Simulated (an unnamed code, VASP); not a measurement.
# GaAs in two plane-wave programs

Aim: how closely do two programs agree when they are given the same cell, functional and k mesh? The cell is taken from a series of VASP runs on this material, whose earlier steps may have relaxed, scaled or displaced it; both programs get it as it stands.

Program: the unnamed code. Level of theory: plane waves, with VASP 6.6.1 beside it; zone-centre phonons at PBE. Results are calculated unless marked as measured.

**1. The structure**

The structure is cubic, space group F-43m (No. 216). Conventional cell: a = 5.747 Å, b = 5.747 Å, c = 5.747 Å, α = 90.00°, β = 90.00°, γ = 90.00°. Nearest to As lie 4 Ga at 2.49 Å. Nearest to Ga lie 4 As at 2.49 Å. Farther neighbours are not listed.

Structure file:

```cif
data_structure
_symmetry_space_group_name_H-M 'P 1'
_symmetry_Int_Tables_number 1
_cell_length_a 4.0637
_cell_length_b 4.0637
_cell_length_c 4.0637
_cell_angle_alpha 60.000
_cell_angle_beta 60.000
_cell_angle_gamma 60.000
_cell_volume 47.45
loop_
_atom_site_label
_atom_site_type_symbol
_atom_site_fract_x
_atom_site_fract_y
_atom_site_fract_z
_atom_site_occupancy
As1 As 0.75000 0.75000 0.75000 1
Ga2 Ga 0.00000 0.00000 0.00000 1
```

**2. VASP: zone-centre phonons, PBE**

Second derivatives magnify differences that forces hide, and they need a tight electronic threshold.

Lines of VASP's logs that name or quote its potential files are left out.

Input file INCAR:

```
SYSTEM = GaAs
PREC = Accurate
ENCUT = 450
EDIFF = 1E-08
NELM = 100
ISMEAR = 0
SIGMA = 0.03
LREAL = .FALSE.
ALGO = Normal
GGA = PE
NBANDS = 15
LORBIT = 11
LWAVE = .FALSE.
LCHARG = .FALSE.
KPAR = 2
IBRION = 8
LEPSILON = .TRUE.
ISIF = 2
```

Input file POSCAR:

```
GaAs
1.0
    0.0000000000      2.8735033189      2.8735033189
    2.8735033189      0.0000000000      2.8735033189
    2.8735033189      2.8735033189      0.0000000000
As Ga
1 1
Direct
    0.7500000000      0.7500000000      0.7500000000
    0.0000000000      0.0000000000      0.0000000000
```

Input file KPOINTS:

```
Automatic mesh
0
Gamma
6 6 6
0 0 0
```

PAW data sets: As and Ga_d (PBE family, release 64).

Command:

```bash
> mpirun -np 2 vasp_std
```

Numbers of over 12 decimals in the logs are rounded to 6 here.

What it wrote:

```text
[banner, memory and clock lines left out]
running    2 mpi-ranks, on    1 nodes
 distrk:  each k-point on    1 cores,    2 groups
 distr:  one band on    1 cores,    1 groups

 POSCAR found type information on POSCAR AsGa
 POSCAR found :  2 types and       2 ions
 LDA part: xc-table for (Slater+PW92), standard interpolation
 POSCAR, INCAR and KPOINTS ok, starting setup
 FFT: planning ... GRIDC
 FFT: planning ... GRID_SOFT
 FFT: planning ... GRID
 WAVECAR not read
 entering main loop
       N       E                     dE             d eps       ncg     rms          rms(c)
DAV:   1     0.773532678855E+02    0.77353E+02   -0.84333E+03   496   0.147E+03
DAV:   2    -0.230382875994E+01   -0.79657E+02   -0.76894E+02   557   0.292E+02
DAV:   3    -0.832171175057E+01   -0.60179E+01   -0.59985E+01   592   0.669E+01
DAV:   4    -0.840406819060E+01   -0.82356E-01   -0.82349E-01   600   0.876E+00
DAV:   5    -0.840524733685E+01   -0.11791E-02   -0.11791E-02   622   0.972E-01    0.277E+00
DAV:   6    -0.826303586143E+01    0.14221E+00   -0.22721E-01   762   0.800E+00    0.166E+00
DAV:   7    -0.824593151264E+01    0.17104E-01   -0.61045E-02   601   0.179E+00    0.560E-01
DAV:   8    -0.824691200061E+01   -0.98049E-03   -0.10235E-02   592   0.120E+00    0.922E-02
DAV:   9    -0.824732138795E+01   -0.40939E-03   -0.97755E-04   550   0.412E-01    0.531E-02
DAV:  10    -0.824739428263E+01   -0.72895E-04   -0.71650E-05   614   0.812E-02    0.290E-02
DAV:  11    -0.824745120933E+01   -0.56927E-04   -0.83531E-05   522   0.706E-02    0.371E-03
DAV:  12    -0.824745156470E+01   -0.35537E-06   -0.13679E-06   634   0.156E-02    0.150E-03
DAV:  13    -0.824745198814E+01   -0.42344E-06   -0.57368E-07   557   0.563E-03    0.630E-04
DAV:  14    -0.824745198485E+01    0.32965E-08   -0.12104E-08   500   0.134E-03
   1 F= -.82474520E+01 E0= -.82474517E+01  d E =-.489269E-06
 Linear response reoptimize wavefunctions to high precision
DAV:   1    -0.824745201611E+01   -0.31258E-07   -0.44867E-09   571   0.580E-04
DAV:   2    -0.824745201615E+01   -0.40927E-10   -0.10726E-10   373   0.796E-05
 Linear response G [H, r] |phi>, progress :
  Direction:   1
       N       E                     dE             d eps       ncg     rms
RMM:   1    -0.412575048924E+02   -0.41258E+02    0.24794E+02   572   0.220E+02
RMM:   2    -0.589460001276E+02   -0.17688E+02   -0.34693E+01   973   0.339E+01
RMM:   3    -0.602944050660E+02   -0.13484E+01   -0.25493E+00   940   0.806E+00
RMM:   4    -0.603555068656E+02   -0.61102E-01   -0.19093E-01  1014   0.248E+00
RMM:   5    -0.603585008415E+02   -0.29940E-02   -0.17082E-02  1008   0.629E-01
RMM:   6    -0.603587719845E+02   -0.27114E-03   -0.18799E-03  1047   0.195E-01
RMM:   7    -0.603587565252E+02    0.15459E-04   -0.33721E-04  1054   0.667E-02
RMM:   8    -0.603587543668E+02    0.21584E-05   -0.10665E-04  1068   0.258E-02
RMM:   9    -0.603587494259E+02    0.49409E-05   -0.32496E-05  1050   0.126E-02
RMM:  10    -0.603587515150E+02   -0.20891E-05   -0.49593E-05  1020   0.773E-03
RMM:  11    -0.603587504685E+02    0.10465E-05   -0.37958E-05   895   0.594E-03
RMM:  12    -0.603587517560E+02   -0.12874E-05   -0.50494E-05   780   0.526E-03
RMM:  13    -0.603587499249E+02    0.18311E-05   -0.32518E-05   662   0.496E-03
RMM:  14    -0.603587515189E+02   -0.15940E-05   -0.47983E-05   612   0.478E-03
RMM:  15    -0.603587511159E+02    0.40299E-06   -0.44505E-05   594   0.456E-03
RMM:  16    -0.603587515579E+02   -0.44199E-06   -0.48427E-05   579   0.460E-03
 Linear response G [H, r] |phi>, progress :
  Direction:   2
       N       E                     dE             d eps       ncg     rms
RMM:   1    -0.408053187749E+02   -0.40805E+02    0.21843E+02   578   0.220E+02
RMM:   2    -0.596403330314E+02   -0.18835E+02   -0.26761E+01   975   0.327E+01
RMM:   3    -0.614784494283E+02   -0.18381E+01   -0.21076E+00   937   0.786E+00
RMM:   4    -0.615300829395E+02   -0.51634E-01   -0.17723E-01  1002   0.246E+00
RMM:   5    -0.615332051573E+02   -0.31222E-02   -0.14968E-02  1010   0.620E-01
RMM:   6    -0.615334393002E+02   -0.23414E-03   -0.13510E-03  1030   0.186E-01
RMM:   7    -0.615334408960E+02   -0.15958E-05   -0.32771E-04  1057   0.655E-02
RMM:   8    -0.615334336726E+02    0.72234E-05   -0.53671E-05  1066   0.244E-02
RMM:   9    -0.615334312058E+02    0.24668E-05   -0.79414E-06  1055   0.109E-02
RMM:  10    -0.615334337769E+02   -0.25711E-05   -0.30410E-05  1020   0.661E-03
RMM:  11    -0.615334354880E+02   -0.17111E-05   -0.47137E-05   889   0.481E-03
RMM:  12    -0.615334345887E+02    0.89934E-06   -0.37755E-05   797   0.438E-03
RMM:  13    -0.615334357842E+02   -0.11955E-05   -0.50123E-05   673   0.385E-03
RMM:  14    -0.615334352012E+02    0.58303E-06   -0.44082E-05   618   0.391E-03
RMM:  15    -0.615334354745E+02   -0.27336E-06   -0.46776E-05   582   0.374E-03
RMM:  16    -0.615334355655E+02   -0.90956E-07   -0.47744E-05   559   0.373E-03
 Linear response G [H, r] |phi>, progress :
  Direction:   3
[...]
RMM:   5    -0.167729340808E+03   -0.45400E-03    0.43257E-05  1004   0.329E-02
RMM:   6    -0.167729366095E+03   -0.25287E-04   -0.16292E-04  1009   0.103E-02
RMM:   7    -0.167729350453E+03    0.15642E-04   -0.13939E-06  1015   0.334E-03
RMM:   8    -0.167729350283E+03    0.17005E-06    0.65869E-07   959   0.118E-03
[...]
dielectric tensor                  component  1 :  1241.940     7.104     1.828
 Linear response to external field, progress :
  Direction:   2
       N       E                     dE             d eps       ncg     rms          rms(c)
RMM:   1    -0.325825513140E+01   -0.32583E+01    0.26742E+00  1520   0.845E+00
RMM:   2    -0.165737752354E+03   -0.16248E+03    0.14739E+01  2642   0.194E+00    0.140E+01
RMM:   3    -0.164430991458E+03    0.13068E+01   -0.21931E+00  2683   0.745E+00    0.751E+00
RMM:   4    -0.166195212573E+03   -0.17642E+01   -0.20281E+00  2792   0.723E+00    0.113E+00
RMM:   5    -0.166929371621E+03   -0.73416E+00   -0.10511E-01  2798   0.215E+00    0.234E-01
RMM:   6    -0.167154101173E+03   -0.22473E+00   -0.74890E-03  2813   0.589E-01    0.850E-02
RMM:   7    -0.167186550246E+03   -0.32449E-01   -0.75499E-04  2681   0.218E-01    0.227E-02
RMM:   8    -0.167196500811E+03   -0.99506E-02   -0.23425E-04  2897   0.674E-02    0.725E-03
RMM:   9    -0.167198420377E+03   -0.19196E-02    0.11639E-04  2748   0.259E-02    0.120E-03
RMM:  10    -0.167199317963E+03   -0.89759E-03    0.46444E-05  2790   0.968E-03    0.771E-04
RMM:  11    -0.167198886808E+03    0.43116E-03   -0.71717E-06  2814   0.408E-03    0.263E-04
RMM:  12    -0.167198936502E+03   -0.49694E-04    0.10018E-06  2846   0.144E-03    0.107E-04
RMM:  13    -0.167198993670E+03   -0.57168E-04    0.12101E-06  2831   0.581E-04    0.329E-05
RMM:  14    -0.167198973905E+03    0.19766E-04   -0.49814E-07  2478   0.261E-04    0.510E-06
 change of polarisation eV/A/(eV/A) component  2 :     1.882   325.424     0.450
 dielectric tensor                  component  2 :     7.178  1241.940     1.715
 Linear response to external field, progress :
  Direction:   3
       N       E                     dE             d eps       ncg     rms          rms(c)
RMM:   1    -0.325726129298E+01   -0.32573E+01    0.26841E+00  1520   0.842E+00
RMM:   2    -0.165736066683E+03   -0.16248E+03    0.14756E+01  2646   0.194E+00    0.140E+01
RMM:   3    -0.164430614124E+03    0.13055E+01   -0.21880E+00  2684   0.745E+00    0.751E+00
RMM:   4    -0.166195539236E+03   -0.17649E+01   -0.20299E+00  2787   0.723E+00    0.113E+00
RMM:   5    -0.166929637403E+03   -0.73410E+00   -0.10589E-01  2798   0.215E+00    0.234E-01
RMM:   6    -0.167154024877E+03   -0.22439E+00   -0.76187E-03  2814   0.591E-01    0.850E-02
RMM:   7    -0.167186530336E+03   -0.32505E-01   -0.79636E-04  2679   0.218E-01    0.227E-02
RMM:   8    -0.167196459913E+03   -0.99296E-02   -0.26232E-04  2898   0.671E-02    0.726E-03
RMM:   9    -0.167198430753E+03   -0.19708E-02    0.10462E-04  2752   0.259E-02    0.120E-03
RMM:  10    -0.167199324238E+03   -0.89349E-03    0.55515E-05  2808   0.960E-03    0.773E-04
RMM:  11    -0.167198819144E+03    0.50509E-03   -0.40055E-06  2802   0.408E-03    0.305E-04
RMM:  12    -0.167198941850E+03   -0.12271E-03   -0.40607E-06  2879   0.145E-03    0.916E-05
RMM:  13    -0.167198984693E+03   -0.42844E-04   -0.13753E-06  2839   0.579E-04    0.306E-05
RMM:  14    -0.167198969361E+03    0.15332E-04    0.44088E-07  2435   0.258E-04    0.523E-06
 change of polarisation eV/A/(eV/A) component  3 :     1.523     0.819   325.424
 dielectric tensor                  component  3 :     5.809     3.123  1241.940
 Linear response DOF=           2
 Linear response progress:
  Degree of freedom:   1/  2
       N       E                     dE             d eps       ncg     rms          rms(c)
RMM:   1    -0.440482316691E-01   -0.44048E-01    0.66162E-02  2940   0.142E+00
RMM:   2    -0.435855643171E-01    0.46267E-03   -0.38580E-03  2462   0.351E-01    0.797E-02
RMM:   3    -0.435707359076E-01    0.14828E-04   -0.33659E-04  2750   0.111E-01    0.452E-02
RMM:   4    -0.437987944782E-01   -0.22806E-03   -0.11959E-04  2717   0.529E-02    0.431E-03
RMM:   5    -0.438045485112E-01   -0.57540E-05   -0.11667E-05  2799   0.152E-02    0.237E-03
RMM:   6    -0.437929199718E-01    0.11629E-04    0.25809E-07  2699   0.504E-03    0.488E-04
RMM:   7    -0.437922593867E-01    0.66059E-06    0.13541E-07  2743   0.173E-03    0.148E-04
RMM:   8    -0.437921348295E-01    0.12456E-06   -0.63321E-08  2683   0.727E-04    0.543E-05
RMM:   9    -0.437920878062E-01    0.47023E-07   -0.63304E-08  2693   0.272E-04    0.889E-06
RMM:  10    -0.437920347133E-01    0.53093E-07   -0.30722E-09  2750   0.987E-05    0.292E-06
RMM:  11    -0.437920434860E-01   -0.87727E-08   -0.11670E-09  2776   0.361E-05    0.114E-06
 first order change of Fermi-energy   0.42498E-03
 force on displaced ion       1 direction 1 :  -8.548   0.000   0.000
 Born effective charge ion    1 direction 1 :  -5.185   0.000   0.000
 Linear response progress:
  Degree of freedom:   2/  2
       N       E                     dE             d eps       ncg     rms          rms(c)
RMM:   1    -0.164470947083E+00   -0.16447E+00    0.68576E-02  1746   0.790E+00
RMM:   2    -0.163488002582E+00    0.98294E-03   -0.25662E-02  2562   0.128E+00    0.409E-02
RMM:   3    -0.163525151087E+00   -0.37149E-04   -0.36372E-03  2697   0.372E-01    0.264E-02
[... 4 lines left out ...]
RMM:   8    -0.163208972222E+00   -0.27276E-05    0.22134E-06  2758   0.291E-03    0.744E-05
RMM:   9    -0.163210333559E+00   -0.13613E-05   -0.45458E-06  2812   0.129E-03    0.208E-05
RMM:  10    -0.163209865420E+00    0.46814E-06    0.10105E-06  2796   0.623E-04    0.890E-06
RMM:  11    -0.163209870492E+00   -0.50720E-08    0.12339E-06  2743   0.304E-04    0.394E-06
RMM:  12    -0.163210016433E+00   -0.14594E-06   -0.43135E-07  2887   0.143E-04    0.299E-06
RMM:  13    -0.163210002242E+00    0.14191E-07   -0.94945E-08  2844   0.656E-05    0.179E-06
RMM:  14    -0.163210044556E+00   -0.42314E-07   -0.29684E-07  2736   0.354E-05    0.618E-07
RMM:  15    -0.163210012206E+00    0.32350E-07    0.62667E-08  2730   0.168E-05    0.342E-07
RMM:  16    -0.163210037831E+00   -0.25624E-07   -0.16173E-07  2391   0.914E-06    0.717E-08
 first order change of Fermi-energy   0.12344E-04
 force on displaced ion       2 direction 1 :  -8.638   0.000   0.000
 Born effective charge ion    2 direction 1 :   3.319   0.000   0.000
 Born effective charges drift removed
 Linear response finished
```

OUTCAR, selected parts (step 2):

```text
ion  position               nearest neighbor table
   1  0.750  0.750  0.750-   2 2.49   2 2.49   2 2.49   2 2.49
   2  0.000  0.000  0.000-   1 2.49   1 2.49   1 2.49   1 2.49

  LATTYP: Found a face centered cubic cell.
 ALAT       =     5.7470066378

 Subroutine GETGRP returns: Found 24 space group operations
 (whereof 24 operations were pure point group operations)

The static configuration has the point symmetry T_d .

 Found     16 irreducible k-points:

   k-points           NKPTS =     16   k-points in BZ     NKDIM =     16   number of bands    NBANDS=     15

   dimension x,y,z NGX =    28 NGY =   28 NGZ =   28
   dimension x,y,z NGXF=    56 NGYF=   56 NGZF=   56

   ENCUT  =  450.0 eV  33.07 Ry    5.75 a.u.   7.03  7.03  7.03*2*pi/ulx,y,z

   NELECT =      18.0000    total number of electrons

 k-points in reciprocal lattice and weights: Automatic mesh
   0.00000000  0.00000000  0.00000000       0.005
   0.16666667  0.00000000  0.00000000       0.037
   0.33333333  0.00000000  0.00000000       0.037
   0.50000000  0.00000000  0.00000000       0.019
   0.16666667  0.16666667  0.00000000       0.028
   0.33333333  0.16666667  0.00000000       0.111
   0.50000000  0.16666667  0.00000000       0.111
  -0.33333333  0.16666667  0.00000000       0.111
  -0.16666667  0.16666667  0.00000000       0.056
[...]
-0.33333333  0.33333333  0.16666667       0.111
  -0.33333333  0.50000000  0.16666667       0.056

 average (electrostatic) potential at core
       1 -50.7199       2 -66.7865

  Total        0.0017089      0.0017089      0.0017089     -0.0000000      0.0000000      0.0000000
  in kB        0.0576968      0.0576968      0.0576968     -0.0000000      0.0000000      0.0000000
  external PRESSURE =       0.0576968 kB  Pullay stress =       0.0000000 kB

  energy-cutoff  :      450.00
  volume of cell :       47.45
      direct lattice vectors                 reciprocal lattice vectors
     0.000000000  2.873503319  2.873503319    -0.174003627  0.174003627  0.174003627
     2.873503319  0.000000000  2.873503319     0.174003627 -0.174003627  0.174003627
     2.873503319  2.873503319  0.000000000     0.174003627  0.174003627 -0.174003627

 POSITION                                       TOTAL-FORCE (eV/Angst)
 -----------------------------------------------------------------------------------
      4.31025      4.31025      4.31025         0.000000     -0.000000     -0.000000
      0.00000      0.00000      0.00000        -0.000000      0.000000      0.000000
 -----------------------------------------------------------------------------------
    total drift:                               -0.000003     -0.000003     -0.000003

 MACROSCOPIC STATIC DIELECTRIC TENSOR (including local field effects in DFT)
 ------------------------------------------------------
        1241.939595    -0.000000    -0.000000
           0.000000  1241.939595    -0.000000
           0.000000     0.000000  1241.939595
 ------------------------------------------------------

 PIEZOELECTRIC TENSOR (including local field effects)  for field in x, y, z        (C/m^2)
          XX          YY          ZZ          XY          YZ          ZX
  --------------------------------------------------------------------------------
  x     0.00000    -0.00000    -0.00000     0.00000     5.90947     0.00000
  y     0.00000     0.00000     0.00000     0.00000     0.00000     5.90947
  z     0.00000     0.00000     0.00000     5.90947     0.00000     0.00000

 BORN EFFECTIVE CHARGES (including local field effects) (in |e|, cummulative output)
 ---------------------------------------------------------------------------------
 ion    1
    1    -4.26219     0.00000     0.00000
    2     0.00000    -4.26219    -0.00000
    3     0.00000    -0.00000    -4.26219
 ion    2
    1     4.26219    -0.00000    -0.00000
    2    -0.00000     4.26219     0.00000
    3    -0.00000     0.00000     4.26219

 Eigenvectors and eigenvalues of the dynamical matrix
 ----------------------------------------------------

   1 f  =    7.626464 THz    47.918488 2PiTHz  254.391463 cm-1    31.540507 meV
             X         Y         Z           dx          dy          dz
      4.310255  4.310255  4.310255     0.000000    0.692390    0.000000
      0.000000  0.000000  0.000000     0.000000   -0.721524    0.000000

   2 f  =    7.626464 THz    47.918488 2PiTHz  254.391463 cm-1    31.540507 meV
             X         Y         Z           dx          dy          dz
      4.310255  4.310255  4.310255    -0.692390    0.000000    0.000000
      0.000000  0.000000  0.000000     0.721524    0.000000    0.000000

   3 f  =    7.626464 THz    47.918488 2PiTHz  254.391463 cm-1    31.540507 meV
             X         Y         Z           dx          dy          dz
      4.310255  4.310255  4.310255     0.000000    0.000000   -0.692390
      0.000000  0.000000  0.000000     0.000000    0.000000    0.721524

   4 f/i=    0.020034 THz     0.125878 2PiTHz    0.668264 cm-1     0.082854 meV
             X         Y         Z           dx          dy          dz
      4.310255  4.310255  4.310255     0.721524    0.000000    0.000000
      0.000000  0.000000  0.000000     0.692390    0.000000    0.000000

   5 f/i=    0.020034 THz     0.125878 2PiTHz    0.668264 cm-1     0.082854 meV
             X         Y         Z           dx          dy          dz
      4.310255  4.310255  4.310255     0.000000   -0.721524    0.000000
      0.000000  0.000000  0.000000     0.000000   -0.692390    0.000000

   6 f/i=    0.020034 THz     0.125878 2PiTHz    0.668264 cm-1     0.082854 meV
             X         Y         Z           dx          dy          dz
      4.310255  4.310255  4.310255     0.000000    0.000000    0.721524
      0.000000  0.000000  0.000000     0.000000    0.000000    0.692390

 MACROSCOPIC STATIC DIELECTRIC TENSOR IONIC CONTRIBUTION
 ------------------------------------------------------
           8.061557    -0.000000     0.000000
          -0.000000     8.061557    -0.000000
           0.000000    -0.000000     8.061557
 ------------------------------------------------------

 ELASTIC MODULI CONTR FROM IONIC RELAXATION (kBar)
 Direction    XX          YY          ZZ          XY          YZ          ZX
 --------------------------------------------------------------------------------
 XX          -0.0000     -0.0000      0.0000     -0.0000      0.0000      0.0000
 YY          -0.0000     -0.0000     -0.0000     -0.0000     -0.0000      0.0000
 ZZ           0.0000     -0.0000     -0.0000      0.0000     -0.0000      0.0000
 XY          -0.0000     -0.0000      0.0000   -132.3068     -0.0000      0.0000
 YZ           0.0000     -0.0000     -0.0000     -0.0000   -132.3068      0.0000
 ZX           0.0000      0.0000      0.0000      0.0000      0.0000   -132.3068
 --------------------------------------------------------------------------------

 PIEZOELECTRIC TENSOR IONIC CONTR  for field in x, y, z        (C/m^2)
          XX          YY          ZZ          XY          YZ          ZX
  --------------------------------------------------------------------------------
  x     0.00000    -0.00000    -0.00000    -0.00000    -0.97179     0.00000
  y     0.00000     0.00000     0.00000     0.00000     0.00000    -0.97179
  z    -0.00000    -0.00000     0.00000    -0.97179    -0.00000     0.00000
```

With a direct gap this small, the dielectric response converges slowly with the mesh, so tensor and charges are uncertain; a mesh that holds the point of the least gap tends to give too large a tensor.

**A fault in the set-up: too coarse a k mesh for the dielectric tensor**

The dielectric tensor of VASP's phonon run in step 2 comes from a 6×6×6 mesh. It converges far more slowly with the k mesh than the energy does, because the transitions with the least energy weigh most and often lie in a small part of the zone. VASP doesn't warn of that, so only denser meshes can show it.

The rerun has a denser mesh (without the modes, to save time). Changes to INCAR:

```diff
-KPAR = 2
-IBRION = 8
```

KPOINTS:

```
Automatic mesh
0
Gamma
48 48 48
0 0 0
```

VASP rounds the bands to 16 for these ranks. The runs of the test:

| run | k mesh | ε∞ xx | Born charge xx of the first As (e) | Born charge xx of the first Ga (e) |
| --- | --- | --- | --- | --- |
| first run | 6×6×6 | 1241.940 | -4.262 | 4.262 |
| the same again | 6×6×6 | 1241.946 | -4.262 | 4.262 |
| test | 9×9×9 | 364.340 | -2.775 | 2.775 |
| test | 12×12×12 | 161.116 | -2.431 | 2.431 |
| test | 18×18×18 | 57.966 | -2.266 | 2.266 |
| test | 24×24×24 | 33.104 | -2.229 | 2.229 |
| test | 36×36×36 | 20.563 | -2.212 | 2.212 |
| rerun | 48×48×48 | 17.642 | -2.208 | 2.208 |

The series hasn't fully settled: in its last step ε∞ xx goes from 20.563 to 17.642 (-14.2 %), so the rerun is still uncertain by at least that much. The first run was on 2 MPI ranks of Intel Xeon 6975P-C (Granite Rapids), shared host. The new runs used another build of VASP 6.6.1, and the rerun was on 8 MPI ranks of AMD EPYC (Zen 4) in a virtual machine, shared host.

ε∞ xx goes from 1241.940 to 17.642 (-98.6 %), the Born charge xx of the first As goes from -4.262 to -2.208 e (-48.2 %) and the Born charge xx of the first Ga goes from 4.262 to 2.208 e (-48.2 %). These values supersede the first ones. Other numbers and conclusions above still rest on the first settings, and may be off too.

[end of part 1 of 2]

[Lines on the potential files, build, host, timing and source positions are cut from VASP's logs without a mark.]

[Logs are printed without paths, hosts, clocks, repeated set-up lines and the standing remarks that a program may print on its own settings, such as how far it seeks lower states.]

[Hosts, paths, dates, database ids (printed as entryN), source tags and the programs' standing remarks are cut or masked in the printed files.]
